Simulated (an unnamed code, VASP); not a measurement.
# Cross-check of TeWS between VASP and the unnamed code, part 2 of 3

Wanted: the spread between two codes on one cell, functional and k mesh. The cell is taken from a series of runs on this material, whose earlier steps may have relaxed, scaled, displaced or heated it; both programs get it as it stands.

VASP 6.6.1 and the unnamed code.

So far: Set-up; the unnamed code: zone-centre phonons, PBEsol, pair 1.

## 3. VASP: zone-centre phonons, PBEsol, pair 1

Level of this step: PBEsol, no spin polarisation; plane waves and PAW (W, S, Te) (VASP).

The same cell, functional and mesh now go to VASP, with its own data sets.

Lines of VASP's logs that name or quote its potential files are left out.

INCAR

```
SYSTEM = TeWS
PREC = Accurate
ENCUT = 600
EDIFF = 1E-08
NELM = 120
ISMEAR = 0
SIGMA = 0.01
LREAL = .FALSE.
ALGO = Normal
GGA = PS
NBANDS = 15
LASPH = .TRUE.
LORBIT = 11
LWAVE = .FALSE.
LCHARG = .FALSE.
ISIF = 2
LDIPOL = .TRUE.
IDIPOL = 3
DIPOL = 0.5 0.5 0.328
LVHAR = .TRUE.
IBRION = 8
GGA_COMPAT = .FALSE.
EFERMI = MIDGAP
NELMDL = -8
KPAR = 2
```

POSCAR

```
TeWS
1.0
    3.3164321266      0.0000000000      0.0000000000
   -1.6582160633      2.8146721821      0.0000000000
    0.0000000000      0.0000000000     30.4000000000
W S Te
1 1 1
Direct
    0.3323027701      0.6646055402      0.3325656075
    0.6672998860      0.3345997719      0.3815720400
    0.6670640106      0.3341280212      0.2694149840
```

KPOINTS

```
Automatic mesh
0
Gamma
9 9 1
0 0 0
```

PAW data sets: W, S and Te (PBE family, release 64).

Launch:

```console
mpirun -np 2 vasp_std
```

Numbers of over 12 decimals in the logs are rounded to 6 here.

Output:

```text
[banner, memory and clock lines left out]
running    2 mpi-ranks, on    1 nodes
 distrk:  each k-point on    1 cores,    2 groups
 distr:  one band on    1 cores,    1 groups

 POSCAR found type information on POSCAR W S Te
 POSCAR found :  3 types and       3 ions
|                                                                             |
|               ----> ADVICE to this user running VASP <----                  |
|                                                                             |
|     You enforced a specific xc type in the INCAR file but a different       |
|     [... a line on the potential file left out ...]
|     I HOPE YOU KNOW WHAT YOU ARE DOING!                                     |
|                                                                             |

 LDA part: xc-table for (Slater+PW92), standard interpolation
 POSCAR, INCAR and KPOINTS ok, starting setup
 FFT: planning ... GRIDC
 FFT: planning ... GRID_SOFT
 FFT: planning ... GRID
 WAVECAR not read
 entering main loop
       N       E                     dE             d eps       ncg     rms          rms(c)
DAV:   1     0.136723831906E+03    0.13672E+03   -0.58732E+03   750   0.932E+02
DAV:   2    -0.707939131730E+01   -0.14380E+03   -0.13347E+03  1284   0.158E+02
DAV:   3    -0.236499604713E+02   -0.16571E+02   -0.16277E+02  1072   0.668E+01
[... 8 lines left out ...]
DAV:  12    -0.229697669516E+02    0.28008E-02   -0.19477E-02  1037   0.102E+00    0.450E-01
DAV:  13    -0.229683836368E+02    0.13833E-02   -0.59442E-03   932   0.493E-01    0.244E-01
DAV:  14    -0.229683381000E+02    0.45537E-04   -0.10567E-03  1023   0.207E-01    0.136E-01
[...]
DAV:  25    -0.229689078251E+02   -0.46050E-05   -0.11622E-07   862   0.112E-03    0.129E-03
DAV:  26    -0.229689101815E+02   -0.23564E-05   -0.43138E-08   821   0.638E-04    0.728E-04
DAV:  27    -0.229689113136E+02   -0.11320E-05   -0.17010E-08   772   0.588E-04    0.301E-04
DAV:  28    -0.229689120658E+02   -0.75217E-06   -0.97648E-09   705   0.380E-04    0.404E-04
DAV:  29    -0.229689121517E+02   -0.85961E-07    0.27312E-10   837   0.125E-04    0.179E-04
DAV:  30    -0.229689122935E+02   -0.14175E-06   -0.17769E-10   585   0.122E-04    0.655E-05
DAV:  31    -0.229689123399E+02   -0.46428E-07    0.45320E-10   718   0.740E-05    0.474E-05
DAV:  32    -0.229689123484E+02   -0.84658E-08    0.84862E-10   767   0.328E-05
   1 F= -.22968912E+02 E0= -.22968912E+02  d E =0.000000E+00
 Linear response reoptimize wavefunctions to high precision
DAV:   1    -0.229689123563E+02   -0.79951E-08    0.85741E-10   578   0.227E-05
DAV:   2    -0.229689123564E+02   -0.72760E-10    0.88852E-10   823   0.994E-06
 Linear response DOF=           9
 Linear response progress:
  Degree of freedom:   1/  9
       N       E                     dE             d eps       ncg     rms          rms(c)
RMM:   1    -0.116617568294E+00   -0.11662E+00   -0.10450E-01  2226   0.178E+00
RMM:   2    -0.112211242047E+00    0.44063E-02   -0.34035E-03  1920   0.356E-01    0.165E-01
RMM:   3    -0.111751516997E+00    0.45973E-03   -0.29377E-04  1968   0.920E-02    0.976E-02
RMM:   4    -0.111608419283E+00    0.14310E-03   -0.31735E-04  1942   0.106E-01    0.123E-02
RMM:   5    -0.111640664918E+00   -0.32246E-04   -0.57546E-06  2159   0.150E-02    0.368E-03
[...]
RMM:   4    -0.952479934208E-01   -0.26245E-03   -0.73419E-05  2078   0.446E-02    0.147E-02
RMM:   5    -0.952028499794E-01    0.45143E-04   -0.21113E-06  2201   0.105E-02    0.567E-03
RMM:   6    -0.951770031752E-01    0.25847E-04   -0.12317E-07  2154   0.379E-03    0.248E-03
RMM:   7    -0.951858623717E-01   -0.88592E-05   -0.24701E-07  2144   0.135E-03    0.646E-04
RMM:   8    -0.951849665011E-01    0.89587E-06   -0.41068E-08  2253   0.362E-04    0.132E-04
RMM:   9    -0.951842687438E-01    0.69776E-06    0.42258E-10  2275   0.110E-04    0.769E-05
RMM:  10    -0.951843157758E-01   -0.47032E-07   -0.24315E-08  2291   0.400E-05    0.740E-06
RMM:  11    -0.951843534305E-01   -0.37655E-07    0.18070E-08  2326   0.194E-05    0.442E-06
RMM:  12    -0.951843547803E-01   -0.13498E-08    0.36186E-08  2178   0.147E-05    0.193E-06
 first order change of Fermi-energy  -0.42112E-03
 force on displaced ion       2 direction 1 : -10.066  -0.001  -0.000
 Linear response progress:
  Degree of freedom:   5/  9
       N       E                     dE             d eps       ncg     rms          rms(c)
RMM:   1    -0.958869905757E-01   -0.95887E-01    0.17797E-02  1806   0.205E+00
RMM:   2    -0.941058866201E-01    0.17811E-02   -0.28251E-03  1219   0.387E-01    0.137E-01
[...]
RMM:   6    -0.143953191038E+00   -0.10985E-03   -0.60086E-05  1300   0.350E-02    0.239E-02
RMM:   7    -0.144076168582E+00   -0.12298E-03   -0.70949E-06  1330   0.124E-02    0.862E-03
RMM:   8    -0.144168675699E+00   -0.92507E-04   -0.30740E-06  1334   0.721E-03    0.268E-03
RMM:   9    -0.144203457204E+00   -0.34782E-04   -0.59984E-07  1343   0.276E-03    0.167E-03
RMM:  10    -0.144274834802E+00   -0.71378E-04   -0.22231E-06  1343   0.482E-03    0.899E-04
RMM:  11    -0.144288345425E+00   -0.13511E-04    0.78478E-07  1381   0.190E-03    0.374E-04
RMM:  12    -0.144295758791E+00   -0.74134E-05    0.36642E-08  1407   0.122E-03    0.205E-04
RMM:  13    -0.144296904913E+00   -0.11461E-05    0.60566E-07  1436   0.127E-03    0.153E-04
RMM:  14    -0.144297870613E+00   -0.96570E-06   -0.10486E-06  1435   0.581E-04    0.801E-05
[...]
RMM:  19    -0.144293698563E+00    0.13584E-06   -0.11885E-08  1329   0.217E-05    0.186E-06
RMM:  20    -0.144293719700E+00   -0.21137E-07   -0.19880E-08  1305   0.140E-05    0.128E-06
RMM:  21    -0.144293760411E+00   -0.40711E-07   -0.32044E-08  1259   0.116E-05    0.143E-06
RMM:  22    -0.144293832094E+00   -0.71683E-07   -0.21266E-08  1208   0.993E-06    0.772E-07
RMM:  23    -0.144293903666E+00   -0.71572E-07   -0.10953E-08  1118   0.915E-06    0.579E-07
RMM:  24    -0.144293929265E+00   -0.25598E-07   -0.38186E-09  1078   0.873E-06    0.334E-07
RMM:  25    -0.144293943758E+00   -0.14494E-07   -0.48395E-09  1048   0.860E-06    0.175E-07
RMM:  26    -0.144293946658E+00   -0.29000E-08   -0.60087E-10  1011   0.850E-06    0.126E-07
 first order change of Fermi-energy  -0.24864E+01
 force on displaced ion       2 direction 3 :   0.000  -0.321 -18.241
 Linear response progress:
  Degree of freedom:   7/  9
       N       E                     dE             d eps       ncg     rms          rms(c)
RMM:   1    -0.346091662335E-01   -0.34609E-01    0.52857E-03  2871   0.965E-01
RMM:   2    -0.341135688211E-01    0.49560E-03   -0.11294E-03  2040   0.233E-01    0.668E-02
RMM:   3    -0.341238092181E-01   -0.10240E-04   -0.57291E-05  2022   0.448E-02    0.399E-02
RMM:   4    -0.341364027967E-01   -0.12594E-04   -0.15468E-05  2087   0.203E-02    0.104E-02
RMM:   5    -0.341370053307E-01   -0.60253E-06   -0.18013E-06  2200   0.541E-03    0.271E-03
RMM:   6    -0.341258973272E-01    0.11108E-04   -0.90987E-08  2130   0.261E-03    0.440E-04
RMM:   7    -0.341262925317E-01   -0.39520E-06   -0.78890E-08  2228   0.397E-04    0.363E-04
RMM:   8    -0.341262220230E-01    0.70509E-07   -0.45556E-08  2253   0.141E-04    0.558E-05
RMM:   9    -0.341261173375E-01    0.10469E-06   -0.25342E-08  2295   0.373E-05    0.202E-05
RMM:  10    -0.341260876523E-01    0.29685E-07   -0.22825E-08  2306   0.138E-05    0.686E-06
RMM:  11    -0.341260791394E-01    0.85130E-08   -0.10818E-08  2241   0.727E-06    0.324E-06
 first order change of Fermi-energy  -0.20399E-03
 force on displaced ion       3 direction 1 :  -7.107  -0.002   0.000
 Linear response progress:
  Degree of freedom:   8/  9
       N       E                     dE             d eps       ncg     rms          rms(c)
RMM:   1    -0.341268787716E-01   -0.34127E-01    0.21251E-03  1720   0.954E-01
RMM:   2    -0.334942148896E-01    0.63266E-03   -0.11317E-03  1231   0.232E-01    0.662E-02
RMM:   3    -0.335001703170E-01   -0.59554E-05   -0.52233E-05  1230   0.445E-02    0.394E-02
[... 5 lines left out ...]
RMM:   9    -0.335002666617E-01    0.28722E-07   -0.43085E-09  1363   0.879E-05    0.567E-05
RMM:  10    -0.335001908689E-01    0.75793E-07    0.83010E-09  1395   0.253E-05    0.190E-05
RMM:  11    -0.335001627409E-01    0.28128E-07   -0.11731E-08  1399   0.110E-05    0.767E-06
RMM:  12    -0.335001536327E-01    0.91082E-08   -0.14497E-08  1353   0.692E-06    0.221E-06
 first order change of Fermi-energy  -0.24676E-01
 force on displaced ion       3 direction 2 :   0.000  -7.206   0.206
 Linear response progress:
  Degree of freedom:   9/  9
       N       E                     dE             d eps       ncg     rms          rms(c)
RMM:   1    -0.107417423968E+00   -0.10742E+00    0.50843E-02  2090   0.162E+00
RMM:   2    -0.914090318796E-01    0.16008E-01   -0.83081E-03  1299   0.580E-01    0.305E-01
RMM:   3    -0.869697273774E-01    0.44393E-02   -0.16604E-02  1408   0.445E-01    0.224E-01
[... 14 lines left out ...]
RMM:  18    -0.859202292791E-01    0.53202E-06   -0.77420E-08  1407   0.609E-05    0.900E-06
RMM:  19    -0.859200055554E-01    0.22372E-06   -0.32577E-08  1388   0.340E-05    0.643E-06
RMM:  20    -0.859199989390E-01    0.66164E-08   -0.10348E-08  1351   0.197E-05    0.328E-06
 first order change of Fermi-energy  -0.36113E+00
 force on displaced ion       3 direction 3 :   0.000   0.201 -15.825
 Linear response finished
```

Parts of OUTCAR (step 3):

```text
ion  position               nearest neighbor table
   1  0.332  0.665  0.333-   2 2.40   2 2.41   2 2.41   3 2.69   3 2.70   3 2.70
   2  0.667  0.335  0.382-   1 2.40   1 2.41   1 2.41
   3  0.667  0.334  0.269-   1 2.69   1 2.70   1 2.70

  LATTYP: Found a base centered orthorhombic cell.
 ALAT       =     3.3164321266
 B/A-ratio  =     1.6974097914
 C/A-ratio  =     9.1664773587

 Subroutine GETGRP returns: Found  2 space group operations
 (whereof  2 operations were pure point group operations)

The static configuration has the point symmetry C_1h.

 Found     25 irreducible k-points:

   k-points           NKPTS =     25   k-points in BZ     NKDIM =     25   number of bands    NBANDS=     15

   dimension x,y,z NGX =    28 NGY =   28 NGZ =  250
   dimension x,y,z NGXF=    56 NGYF=   56 NGZF=  500

   ENCUT  =  600.0 eV  44.10 Ry    6.64 a.u.   6.62  6.52 60.72*2*pi/ulx,y,z

   NELECT =      18.0000    total number of electrons

 k-points in reciprocal lattice and weights: Automatic mesh
   0.00000000  0.00000000  0.00000000       0.012
   0.11111111  0.00000000  0.00000000       0.049
   0.22222222  0.00000000  0.00000000       0.049
   0.33333333  0.00000000  0.00000000       0.049
   0.44444444  0.00000000  0.00000000       0.049
   0.00000000  0.11111111  0.00000000       0.025
   0.11111111  0.11111111  0.00000000       0.049
   0.22222222  0.11111111  0.00000000       0.049
   0.33333333  0.11111111  0.00000000       0.049
[...]
0.00000000  0.44444444  0.00000000       0.025
   0.11111111  0.44444444  0.00000000       0.025

 dipolmoment           0.000000      0.000000      0.071527 electrons x Angstroem

 average (electrostatic) potential at core
       1 -47.7393       2 -93.9258       3 -96.6278

  Total        0.1284255      1.4451218     -0.1189684      0.0000000      0.0018452      0.0000000
  in kB        0.7250855      8.1591050     -0.6716912      0.0000000      0.0104180      0.0000000
  external PRESSURE =       2.7374998 kB  Pullay stress =       0.0000000 kB

  energy-cutoff  :      600.00
  volume of cell :      283.77
      direct lattice vectors                 reciprocal lattice vectors
     3.316432127  0.000000000  0.000000000     0.301528860  0.177640580  0.000000000
    -1.658216063  2.814672182  0.000000000     0.000000000  0.355281161  0.000000000
     0.000000000  0.000000000 30.400000000     0.000000000  0.000000000  0.032894737

 POSITION                                       TOTAL-FORCE (eV/Angst)
 -----------------------------------------------------------------------------------
      0.00000      1.87065     10.10999         0.000000     -0.000009     -0.012866
      1.65822      0.94179     11.59979        -0.000000      0.000410     -0.026195
      1.65822      0.94046      8.19022        -0.000000     -0.000401      0.039061
 -----------------------------------------------------------------------------------
    total drift:                               -0.000000      0.000057     -0.000161

 Eigenvectors and eigenvalues of the dynamical matrix
 ----------------------------------------------------

   1 f  =   12.618799 THz    79.286252 2PiTHz  420.917822 cm-1    52.187135 meV
             X         Y         Z           dx          dy          dz
      0.000000  1.870647 10.109994     0.000000   -0.017180   -0.372374
      1.658216  0.941789 11.599790    -0.000000    0.040815    0.925140
      1.658216  0.940461  8.190216    -0.000000    0.000234    0.059104

   2 f  =    9.771934 THz    61.398870 2PiTHz  325.956621 cm-1    40.413452 meV
             X         Y         Z           dx          dy          dz
      0.000000  1.870647 10.109994     0.000000   -0.440788    0.017202
      1.658216  0.941789 11.599790    -0.000000    0.892810   -0.040259
      1.658216  0.940461  8.190216    -0.000000    0.081471   -0.006448

   3 f  =    9.653051 THz    60.651910 2PiTHz  321.991134 cm-1    39.921795 meV
             X         Y         Z           dx          dy          dz
      0.000000  1.870647 10.109994    -0.440700   -0.000000   -0.000000
      1.658216  0.941789 11.599790     0.894007    0.000000   -0.000000
      1.658216  0.940461  8.190216     0.080842    0.000000    0.000000

   4 f  =    6.524729 THz    40.996084 2PiTHz  217.641545 cm-1    26.984100 meV
             X         Y         Z           dx          dy          dz
      0.000000  1.870647 10.109994     0.000000   -0.012451    0.484289
      1.658216  0.941789 11.599790     0.000000   -0.012260    0.248792
      1.658216  0.940461  8.190216    -0.000000    0.021321   -0.838336

   5 f  =    4.599831 THz    28.901592 2PiTHz  153.433854 cm-1    19.023365 meV
             X         Y         Z           dx          dy          dz
      0.000000  1.870647 10.109994     0.000000   -0.519668   -0.012095
      1.658216  0.941789 11.599790     0.000000   -0.328171   -0.001839
      1.658216  0.940461  8.190216    -0.000000    0.788335    0.025035

   6 f  =    4.571715 THz    28.724932 2PiTHz  152.495993 cm-1    18.907085 meV
             X         Y         Z           dx          dy          dz
      0.000000  1.870647 10.109994     0.520075    0.000000    0.000000
      1.658216  0.941789 11.599790     0.327695    0.000000    0.000000
      1.658216  0.940461  8.190216    -0.788757   -0.000000    0.000000

   7 f/i=    0.000602 THz     0.003785 2PiTHz    0.020096 cm-1     0.002492 meV
             X         Y         Z           dx          dy          dz
      0.000000  1.870647 10.109994     0.731646   -0.000000   -0.000000
      1.658216  0.941789 11.599790     0.305561   -0.000000    0.000000
      1.658216  0.940461  8.190216     0.609366   -0.000000   -0.000000

   8 f/i=    0.001125 THz     0.007069 2PiTHz    0.037527 cm-1     0.004653 meV
             X         Y         Z           dx          dy          dz
      0.000000  1.870647 10.109994    -0.000000   -0.731573   -0.000124
      1.658216  0.941789 11.599790    -0.000000   -0.305569    0.000015
      1.658216  0.940461  8.190216    -0.000000   -0.609449   -0.000233

   9 f/i=    0.790534 THz     4.967075 2PiTHz   26.369392 cm-1     3.269386 meV
             X         Y         Z           dx          dy          dz
      0.000000  1.870647 10.109994    -0.000000   -0.001061   -0.791429
      1.658216  0.941789 11.599790    -0.000000   -0.002237   -0.283893
      1.658216  0.940461  8.190216    -0.000000    0.002756   -0.541324

 ELASTIC MODULI CONTR FROM IONIC RELAXATION (kBar)
 Direction    XX          YY          ZZ          XY          YZ          ZX
 --------------------------------------------------------------------------------
 XX        -110.0765    -71.7430   -226.6183     -0.0000     10.4375      0.0000
 YY         -71.7430   -105.3949   -219.1700     -0.0000    -11.1298     -0.0000
 ZZ        -226.6183   -219.1700   -555.7637     -0.0000      0.7669      0.0000
 XY          -0.0000     -0.0000     -0.0000    -10.2383      0.0000     13.6496
 YZ          10.4375    -11.1298      0.7669      0.0000   -267.0614     -0.0000
 ZX           0.0000     -0.0000      0.0000     13.6496     -0.0000   -231.2759
 --------------------------------------------------------------------------------

 vacuum level on the upper side and lower side of the slab         3.308         1.921
```

This run has no spin polarisation, so a moment on W, if there is one, isn't seen. The gap is read on the k-mesh alone, so it is an upper bound where the band edges lie off the mesh. Energies printed during the response cycles are not total energies of the cell. The PAW data sets were made with PBE, which is usual practice but a small mismatch for other functionals. The data set W keeps the semicore shell frozen, which is cheaper and a little less accurate.

## 4. Comparison

Known differences besides the potentials themselves: fixed occupations in the unnamed code, narrow Gaussian smearing in VASP; the unnamed code cuts the interaction across the vacuum, VASP repeats the sheet with a dipole correction (LDIPOL); the data sets hold 36 valence electrons in the unnamed code (on its PAW soft_1 files) and 18 in VASP; the cutoff is 420 eV in the unnamed code and 600 eV in VASP; the unnamed code makes its cores anew for this functional, VASP keeps those of its PBE data sets. Total energies have different zeros and are not compared.

Both answers:

| quantity | unnamed code | VASP | difference |
| --- | --- | --- | --- |
| frequency 1 of the sorted lists (cm⁻¹) | 0.0 | -26.4 | +26.4 |

That frequency is where the two lists differ most. Here are all the zone-centre modes by rising frequency (cm⁻¹; imaginary ones negative). Three are rigid translations and should lie at zero:

```
program                                                      modes
 unnamed   0.0, 0.0, 0.0, 152.6, 153.5, 218.2, 320.5, 324.4, 400.9
   VASP  -26.4, 0.0, 0.0, 152.5, 153.4, 217.6, 322.0, 326.0, 420.9
```

Not compared: the zone-centre modes one by one (VASP has an acoustic mode far from zero). Where the cell holds vacuum, a pressure given here is an average over it and none of the material.

## 5. What the set-up changes

Further runs change the set-up of one program: the unnamed code's method, potentials or start, or VASP's data sets, cutoff or form of LDA. The table gives that difference for each run.

| run | frequency 1 of the sorted lists (cm⁻¹) |
| --- | --- |
| as above | 26 |
| VASP with the data sets W, S and Te_sv_GW | 293 |

## A fault in the set-up: the dipole correction in a response run

The input of VASP's phonon run in step 3 combines linear response (IBRION = 8) with the dipole correction (LDIPOL). VASP doesn't warn of that, but in this version the combination can spoil the modes that move atoms along the normal. The modes show it: a free slab can be moved in any direction at no cost, so three of them must be zero, yet only two lie within 10 cm⁻¹ of zero.

The rerun leaves the dipole correction out. Changes to INCAR:

```diff
-LDIPOL = .TRUE.
-IDIPOL = 3
-DIPOL = 0.5 0.5 0.328
-LVHAR = .TRUE.
-KPAR = 2
+KPAR = 4
```

KPAR shares the k points among the ranks. The runs side by side:

| run | LDIPOL |
| --- | --- |
| first run | on |
| rerun | off |
| finite displacements | on |

The modes in cm⁻¹, with imaginary ones negative and each column sorted, so that a row need not be the same vibration throughout:

| no. | first run | rerun | finite displacements | unnamed code, unchanged |
| --- | --- | --- | --- | --- |
| 1 | -26.4 | 0.0 | 0.0 | 0.0 |
| 2 | 0.0 | 0.0 | 0.0 | 0.0 |
| 3 | 0.0 | 0.0 | 0.0 | 0.0 |
| 4 | 152.5 | 152.5 | 152.5 | 152.6 |
| 5 | 153.4 | 153.4 | 153.4 | 153.5 |
| 6 | 217.6 | 218.9 | 218.8 | 218.2 |
| 7 | 322.0 | 322.0 | 321.9 | 320.5 |
| 8 | 326.0 | 326.0 | 325.9 | 324.4 |
| 9 | 420.9 | 404.1 | 404.1 | 400.9 |

Finite displacements (IBRION = 6) are an independent check, and do work with the dipole correction. Row by row, the rerun and that check differ by at most 0.1 cm⁻¹. The first run was on 2 MPI ranks of AMD EPYC 9R45 (Zen 5), shared host. The new runs used another build of VASP 6.6.1, on 4 MPI ranks of AMD EPYC (Zen 4) in a virtual machine, shared host.

The same test was made on these other runs of the study (modes are numbered from the lowest):

| run | quantity | first | rerun |
| --- | --- | --- | --- |
| PBEsol phonon run, W + S + Te_sv_GW, first cell vector 3.316 Å | mode 1 (cm⁻¹) | -293.0 | -1.4 |
|  | mode 6 (cm⁻¹) | 321.9 | 218.2 |
| PBEsol phonon run, W + S + Te, first cell vector 3.283 Å | mode 1 (cm⁻¹) | -26.2 | 0.0 |
|  | mode 9 (cm⁻¹) | 418.4 | 401.6 |

The run with the data sets W, S and Te_sv_GW had the dipole correction on too, so the difference in frequency given for it above doesn't measure what the data sets change. Row by row, its rerun and the unnamed code differ by at most 3.3 cm⁻¹.

Row by row, the first run and the rerun differ most at no. 1 (-26.4 against 0.0 cm⁻¹) and no. 9 (420.9 against 404.1 cm⁻¹). Row by row, the rerun and the unnamed code differ by at most 3.3 cm⁻¹. These values supersede the first ones. Other numbers and conclusions that rest on the first run may be off too.

(Continued in part 3 of 3.)

[Lines on the potential files, build, host, timing and source positions are cut from VASP's logs without a mark.]

[Logs are printed without paths, hosts, clocks, repeated set-up lines and the standing remarks that a program may print on its own settings, such as how far it seeks lower states.]

[Hosts, paths, dates, database ids (printed as entryN), source tags and the programs' standing remarks are cut or masked in the printed files.]

[VASP runs that did not converge can be left out without a line of their own.]
